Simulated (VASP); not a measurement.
Set up this calculation in VASP 6.6.1, as the native input.

```
Task                   : relaxation of cell and atoms
Functional             : PBE
Potentials or basis    : VASP PAW PBE potentials, release 64 (Be, Cd, Se)
Cutoff                 : 520 eV
k mesh                 : 4 × 4 × 2
Occupations            : gaussian, width 0.15 eV
Spin                   : no spin polarisation
Further INCAR settings : PREC = Normal; ALGO = Fast; EDIFF = 0.0001; IBRION = 2; EDIFFG = -0.08; NSW = 24; ISIF = 3
```

The structure of Be3CdSe4 lies in POSCAR:

```
Be3CdSe4
1.0
    4.0588582300      0.0000000000      0.0000000000
    0.0000000000      4.0588582300      0.0000000000
    0.0000000000      0.0000000000      9.9580156000
Be Cd Se
3 1 4
Direct
    0.0000000000      0.0000000000      0.5000000000
    0.5000000000      0.5000000000      0.8321352900
    0.5000000000      0.5000000000      0.1678647100
    0.5000000000      0.5000000000      0.5000000000
    0.5000000000      0.5000000000      0.0000000000
    0.0000000000      0.5000000000      0.0000000000
    0.5000000000      0.0000000000      0.0000000000
    0.0000000000      0.0000000000      0.0000000000
```

The cell was built by a generator and needn't be a form met in nature.

The input as run:

INCAR

```
ALGO     = Fast           # electronic algorithm
EDIFF    = 1E-4           # SCF threshold, eV
EDIFFG   = -0.08          # ionic threshold
ENCUT    = 520            # plane-wave cutoff, eV
GGA      = PE             # functional
IBRION   = 2              # ionic algorithm
ISIF     = 3              # what is computed and relaxed
ISMEAR   = 0              # smearing method
KPAR     = 4            
LASPH    = T              # aspherical terms in the spheres
LCHARG   = F              # write CHGCAR
LREAL    = F              # projectors in reciprocal space
LWAVE    = F              # write WAVECAR
NELM     = 60             # most SCF steps
NSW      = 24             # ionic steps
PREC     = Normal         # precision mode
SIGMA    = 0.15           # smearing width, eV
```

KPOINTS

```
k-points
0
Gamma
  4 4 2
```

Potentials or basis: VASP PAW PBE potentials, release 64 (Be, Cd, Se).

Command:

```sh
$ cat potpaw_PBE.64/Be/POTCAR potpaw_PBE.64/Cd/POTCAR potpaw_PBE.64/Se/POTCAR > POTCAR
$ mpirun -np 4 vasp_std > vasp.out
```

It gave:

The relaxed volume is 33.27 Å³/atom and the relaxed cell is a = 5.465 Å, b = 5.465 Å, c = 8.912 Å, α = 90.00°, β = 90.00°, γ = 90.00°. The space group after relaxing (to 0.05 Å) is P4/mmm (No. 123) and the energy gained by relaxing is 3552.5 meV/atom. The ionic steps are 21, the pressure after relaxing is -0.1 GPa and the largest force after relaxing is 0.034 eV/Å.

Caveat: the k mesh is coarse (spacing up to 0.39 Å⁻¹), so the values aren't converged; the volume moved by over 15 % at a fixed basis, so the end points are rough; the relaxation stopped at a loose force limit of 0.08 eV/Å, so its end isn't a converged minimum.

It took 94 s on 4 MPI ranks on Intel(R) Xeon(R) 6975P-C (Granite Rapids) (shared host), peak memory 0.22 GiB a rank.

A second look at the settings:

There is a warning in the output of the VASP run above:

```
Your highest band is occupied at some k-points! Unless you are
performing a calculation for an insulator or semiconductor, without
unoccupied bands, you have included TOO FEW BANDS!! Please increase
the parameter NBANDS in file INCAR to ensure that the highest band
is unoccupied at all k-points. It is always recommended to include
a few unoccupied bands to accelerate the convergence of
molecular-dynamics runs (even for insulators or semiconductors),
since the presence of unoccupied bands improves wavefunction
prediction and helps to suppress 'band-crossings'.
```

With 26 bands the highest one wasn't always empty. A run without an empty band can't tell whether further states should be occupied, and if they should, its results are off.

So the calculation was run again with this line in the INCAR, and nothing else changed:

```
NBANDS = 37
```

The warning no longer appears.

|  | first run | second run |
| --- | --- | --- |
| relaxed volume per atom (Å³) | 33.27 | 33.33 |
| relaxed length of the first cell vector (Å) | 5.465 | 5.469 |
| relaxed length of the third cell vector (Å) | 8.912 | 8.915 |

Here the values hardly move, which could only be known by checking.

Both runs used VASP 6.6.1, the later one in a build with local bug fixes. The second took 219 s on one core of an Intel Xeon 6975P-C, on a shared host.
